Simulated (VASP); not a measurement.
Input of a VASP 6.6.1 run:

The input INCAR:

```
PREC = Accurate
ENCUT = 600
EDIFF = 1E-6
ISMEAR = 0
SIGMA = 0.01
LREAL = False
LASPH = True
NELM = 120
ALGO = Normal
ISIF = 2
LWAVE = False
LCHARG = True
GGA = CA
LELF = True
LVHAR = True
NBANDS = 15
GGA_COMPAT = False
```

KPOINTS

```
Automatic mesh
0
Gamma
  8 8 8
```

The input POSCAR:

```
MgS
1.0
    0.0000000000      2.5545658665      2.5545658665
    2.5545658665      0.0000000000      2.5545658665
    2.5545658665      2.5545658665      0.0000000000
Mg S
1 1
Direct
    0.0000000000      0.0000000000      0.0000000000
    0.5000000000      0.5000000000      0.5000000000
```

Potentials or basis: VASP PAW LDA potentials, release 64 (Mg_sv, S).

The run is started by

```sh
$ cat potpaw_LDA.64/Mg_sv/POTCAR potpaw_LDA.64/S/POTCAR > POTCAR
$ mpirun -np 1 vasp_std > vasp.out
```

Estimate the pressure.

1.0 GPa.

What does it give for the band gap on the k mesh?

2.71 eV, indirect (least direct gap 3.96 eV).

Caveat: the cutoff is under 1.25 times the usual one of these potentials, so pressure, stress and relaxed cells hold a basis-set (Pulay) error. Expect the measured gap to be larger: semilocal functionals such as LDA lack the derivative discontinuity.

Refining the calculation:

A setting needs another look in the VASP run above. ENCUT = 600 eV leaves little margin over the default cutoff (ENMAX) of the Mg_sv potential. An incomplete basis shows most in the stress, where it acts as a false pressure (Pulay stress), and so also in a relaxed cell. The usual choice for stresses is about 1.3 times the largest ENMAX.

The run was repeated with this line in the INCAR, all else as before:

```
ENCUT = 650
```

|  | first run | second run |
| --- | --- | --- |
| pressure (GPa) | 1.02 | 0.87 |
| gap on the k mesh (eV) | 2.71 | 2.70 |

Here the changes are small in absolute terms, which could only be known by checking.

Both runs used VASP 6.6.1, the later one in a build with local bug fixes that don't change this comparison. The second took 5.9 s on one core of an Intel Xeon 6975P-C, on a shared host.
